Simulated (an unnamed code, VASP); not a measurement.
# BP in two plane-wave programs, part 3 of 3

Aim: how closely do two programs agree when they are given the same cell, functional and k mesh? The cell is taken from a series of runs on this material, whose earlier steps may have relaxed, scaled, displaced or heated it; both programs get it as it stands.

VASP 6.6.1 and the unnamed code.

So far: The starting structure; VASP: zone-centre phonons, LDA, pair 1; the unnamed code: zone-centre phonons, LDA, pair 1; Differences; VASP: zone-centre phonons, LDA, pair 2; the unnamed code: zone-centre phonons, LDA, pair 2.

## (8) VASP: zone-centre phonons, LDA, pair 3

Level of this step: LDA; plane waves and PAW (B, P) (VASP).

Second derivatives magnify differences that forces hide, and they need a tight electronic threshold.

The input, INCAR:

```
SYSTEM = BP
PREC = Accurate
ENCUT = 500
EDIFF = 1E-08
NELM = 120
ISMEAR = 0
SIGMA = 0.01
LREAL = .FALSE.
ALGO = Normal
GGA = CA
NBANDS = 10
LORBIT = 11
LWAVE = .FALSE.
LCHARG = .FALSE.
ISIF = 2
LDIPOL = .TRUE.
IDIPOL = 3
DIPOL = 0.5 0.5 0.42
LVHAR = .TRUE.
IBRION = 8
LASPH = .TRUE.
GGA_COMPAT = .FALSE.
EFERMI = MIDGAP
NELMDL = -8
KPAR = 2
```

The input, POSCAR:

```
BP
1.0
    3.1790750675      0.0000000000      0.0000000000
   -1.5895375337      2.8357545621      0.0000000000
    0.0000000000      0.0000000000     23.8000000000
B P
1 1
Direct
    0.3344252723      0.6688505445      0.4201680672
    0.6655747277      0.3311494555      0.4201680672
```

The input, KPOINTS:

```
Automatic mesh
0
Gamma
12 12 1
0 0 0
```

The projector-augmented-wave data sets are B and P (LDA family, release 64).

Run with:

```console
$ mpirun -np 2 vasp_std
```

Numbers of over 12 decimals in the logs are rounded to 6 here.

Log:

```text
[... set-up lines as in an earlier step ...]
 entering main loop
       N       E                     dE             d eps       ncg     rms          rms(c)
DAV:   1     0.493421582537E+02    0.49342E+02   -0.24963E+03   860   0.507E+02
DAV:   2    -0.938547278361E+01   -0.58728E+02   -0.51409E+02  1262   0.925E+01
DAV:   3    -0.141972748788E+02   -0.48118E+01   -0.48056E+01  1216   0.377E+01
DAV:   4    -0.142481779483E+02   -0.50903E-01   -0.50887E-01  1416   0.427E+00
[...]
DAV:  25    -0.133160692225E+02   -0.21925E-07   -0.17382E-10  1268   0.615E-05    0.344E-05
DAV:  26    -0.133160692462E+02   -0.23655E-07   -0.20913E-10   924   0.567E-05    0.182E-05
DAV:  27    -0.133160692464E+02   -0.20702E-09    0.21123E-11  1288   0.135E-05
   1 F= -.13316069E+02 E0= -.13316069E+02  d E =0.000000E+00
 Linear response reoptimize wavefunctions to high precision
DAV:   1    -0.133160692463E+02    0.12619E-09    0.18798E-11   936   0.109E-05
DAV:   2    -0.133160692462E+02    0.31150E-10    0.26420E-11  1436   0.257E-06
 Linear response DOF=           6
 Linear response progress:
[...]
RMM:  16    -0.456425065491E-01    0.33618E-08   -0.10227E-07  1844   0.416E-05    0.656E-07
RMM:  17    -0.456425055555E-01    0.99357E-09   -0.11061E-07  1821   0.352E-05    0.311E-07
RMM:  18    -0.456425059338E-01   -0.37823E-09   -0.53155E-08  1720   0.343E-05    0.258E-07
 first order change of Fermi-energy   0.41584E-01
 force on displaced ion       2 direction 2 :  -0.000 -24.668   0.000
 Linear response progress:
  Degree of freedom:   6/  6
       N       E                     dE             d eps       ncg     rms          rms(c)
RMM:   1    -0.696351069610E-01   -0.69635E-01    0.36933E-03  1912   0.111E+00
RMM:   2    -0.698383355924E-01   -0.20323E-03   -0.65166E-04  1624   0.176E-01    0.106E-01
RMM:   3    -0.689705056188E-01    0.86783E-03   -0.69122E-04  1539   0.103E-01    0.596E-02
RMM:   4    -0.689658424197E-01    0.46632E-05   -0.16411E-04  1659   0.500E-02    0.236E-02
[...]
RMM:  19    -0.694936745644E-01   -0.91064E-07   -0.35276E-08  1663   0.304E-05    0.296E-07
RMM:  20    -0.694936933431E-01   -0.18779E-07   -0.40959E-08  1654   0.282E-05    0.296E-07
RMM:  21    -0.694936974879E-01   -0.41448E-08   -0.36835E-08  1594   0.279E-05    0.214E-07
 first order change of Fermi-energy   0.64072E-01
 force on displaced ion       2 direction 3 :  -0.000  -0.002  -8.406
 Linear response finished
```

Parts of OUTCAR (step 8):

```text
  Total       -0.6674638     -2.4254516     -0.0081624     -0.0000000      0.0000000      0.0000000
  in kB       -4.9841593    -18.1116002     -0.0609512     -0.0000000      0.0000000      0.0000000
  external PRESSURE =      -7.7189036 kB  Pullay stress =       0.0000000 kB

 POSITION                                       TOTAL-FORCE (eV/Angst)
 -----------------------------------------------------------------------------------
      0.00000      1.89670     10.00000        -0.000000     -0.001726      0.000000
      1.58954      0.93906     10.00000         0.000000      0.001726      0.000000
 -----------------------------------------------------------------------------------
    total drift:                               -0.000001     -0.000028      0.000002

[... 1 part as in an earlier step ...]

[... 1 further part left out ...]
```

## (9) the unnamed code: zone-centre phonons, LDA, pair 3

The same cell, functional (in two slightly different forms) and mesh now go to the unnamed code, which takes its cutoff from its data sets.

The cell is taken from a series of runs on this material, whose earlier steps may have relaxed, scaled, displaced or heated it; both programs get it as it stands.

The input, input.yaml:

```yaml
crystal:
  lattice:
    - [3.1790750675, 0.0, 0.0]
    - [-1.5895375337, 2.8357545621, 0.0]
    - [0.0, 0.0, 23.8]
  atoms:
    - { symbol: B, position: [0.3344252723, 0.6688505445, 0.4201680672] }
    - { symbol: P, position: [0.6655747277, 0.3311494555, 0.4201680672] }
  periodic: [true, true, false]
kpoints:
  mp_grid: { grid: [12, 12, 1] }
hamiltonian:
  xc: lda
  pseudopotentials: { kind: paw, paw: { folder: soft_1 }, xc_functional: pbe }
scf:
  occupations: { method: fixed }
output:
  eigenvalues: true
phonons:
  method: dfpt
```

Run with:

```console
$ dft run input.yaml --threads 4 --pin off --max-ram 16384MiB --backend cpu --events-out ev --progress --plain --runs-dir out
```

Log:

```text
[...]
Crystal: 2 atoms, lattice volume = 214.559 Å³
Basis set: ecut = 420 eV, 4239 PW (Γ), exchange–correlation on 48×48×320 points (8 copies of the dense FFT grid, shifted against one another)
Bands: 8, of which v1, the nominal top of the filled ones, is band 4 counted from 1 (3 counted from 0)
Symmetry: 4 space group operations
[...]
E sigma→0 (E₀):  -875.550717 eV
Fermi energy:    -5.344242 eV
[...]
--- Band table (eV; the first three rows and the last of 43) ---
[...]
° read free of the cell's end (the report's vacuum.weakly_bound_levels)
[...]
ASR residual: 2.275e-4 → 0.000e0 eV/Å²; symmetrization residual: 6.837e-7 eV/Å²
[...]
ASR residual per site (eV/Å²): 2.27e-4 1.62e-4
  Γ frequencies (cm⁻¹): 0.00 0.00 0.00 329.49 917.81 936.38
[...]
[key lines of the parts left out:]
SCF converged after 10 iterations
Free energy (F): -875.550717 eV
```

Wall time 10 s (4 threads of Arm Neoverse V1, shared host); peak memory 0.55 GiB.

## (10) Side by side

The two programs side by side:

| quantity | unnamed code | VASP | difference |
| --- | --- | --- | --- |
| frequency 1 of the sorted lists (cm⁻¹) | 0.0 | -185.5 | +185.5 |

That frequency is where the two lists differ most. Here are all the zone-centre modes by rising frequency (cm⁻¹; imaginary ones negative). Three are rigid translations and should lie at zero:

| program | modes |
| --- | --- |
| unnamed code | 0.0, 0.0, 0.0, 329.5, 917.8, 936.4 |
| VASP | -185.5, -0.1, 0.0, 332.7, 914.8, 933.7 |

Not compared: the zone-centre modes one by one (VASP has an acoustic mode far from zero). Where the cell holds vacuum, a pressure given here is an average over it and none of the material.

## (11) Results

```
difference in frequency 1 of the sorted lists (zone-centre phonons, LDA, pair 1) : 188 cm⁻¹
difference in frequency 1 of the sorted lists (zone-centre phonons, LDA, pair 2) : 186 cm⁻¹
difference in frequency 1 of the sorted lists (zone-centre phonons, LDA, pair 3) : 186 cm⁻¹
```

In words: The difference in frequency 1 of the sorted lists is 188 cm⁻¹ (zone-centre phonons, LDA, pair 1). What causes the difference of the zone-centre phonons, LDA, pair 1 pair stays open here. What causes the difference of the zone-centre phonons, LDA, pair 2 pair stays open here. What causes the difference of the zone-centre phonons, LDA, pair 3 pair stays open here. 5 further pairs of this series are not shown here. Such differences can come from data sets, numerical settings and the points named under the comparisons, not from the functional's error against experiment.

## Rerun: the dipole correction in a response run

Steps 2 and 5, named below, aren't in this part.

The input of VASP's phonon run in step 2 combines linear response (IBRION = 8) with the dipole correction (LDIPOL). VASP doesn't warn of that, but in this version the combination can spoil the modes that move atoms along the normal. The modes show it: a free slab can be moved in any direction at no cost, so three of them must be zero, yet only two lie within 10 cm⁻¹ of zero.

The rerun leaves the dipole correction out. Changes to INCAR:

```diff
-LDIPOL = .TRUE.
-IDIPOL = 3
-DIPOL = 0.5 0.5 0.42
-LVHAR = .TRUE.
```

The runs side by side:

| run | LDIPOL |
| --- | --- |
| first run | on |
| rerun | off |
| finite displacements | on |

The modes in cm⁻¹, with imaginary ones negative and each column sorted, so that a row need not be the same vibration throughout:

| no. | first run | rerun | finite displacements |
| --- | --- | --- | --- |
| 1 | -188.3 | -0.1 | -0.1 |
| 2 | -0.1 | 0.0 | 0.0 |
| 3 | 0.0 | 0.0 | 0.0 |
| 4 | 330.5 | 326.8 | 326.9 |
| 5 | 936.0 | 936.0 | 936.1 |
| 6 | 948.0 | 948.0 | 948.1 |

Finite displacements (IBRION = 6) are an independent check, and do work with the dipole correction. Row by row, the rerun and that check differ by at most 0.2 cm⁻¹. Differences are taken before rounding. The first run was on 2 MPI ranks of AMD EPYC 9R05 (Zen 5), shared host. The new runs used another build of VASP 6.6.1, on 2 MPI ranks of AMD EPYC (Zen 3) in a virtual machine, shared host.

Other runs of this study shared this setting, and were rerun too (modes are numbered from the lowest):

| run | quantity | first | rerun |
| --- | --- | --- | --- |
| LDA phonon run, first cell vector 3.274 Å (step 5) | mode 1 (cm⁻¹) | -185.5 | -0.1 |
|  | mode 4 (cm⁻¹) | 332.7 | 330.2 |
| LDA phonon run, first cell vector 3.179 Å (step 8) | mode 1 (cm⁻¹) | -185.5 | -0.1 |
|  | mode 4 (cm⁻¹) | 332.7 | 330.2 |

Row by row, the first run and the rerun differ most at no. 1 (-188.3 against -0.1 cm⁻¹). These values supersede the first ones. Other numbers and conclusions above still rest on the first settings, and may be off too.

[Lines on the potential files, build, host, timing and source positions are cut from VASP's logs without a mark.]

[Logs are printed without paths, hosts, clocks, repeated set-up lines and the standing remarks that a program may print on its own settings, such as how far it seeks lower states.]

[Hosts, paths, dates, database ids (printed as entryN), source tags and the programs' standing remarks are cut or masked in the printed files.]

[VASP runs that did not converge can be left out without a line of their own.]
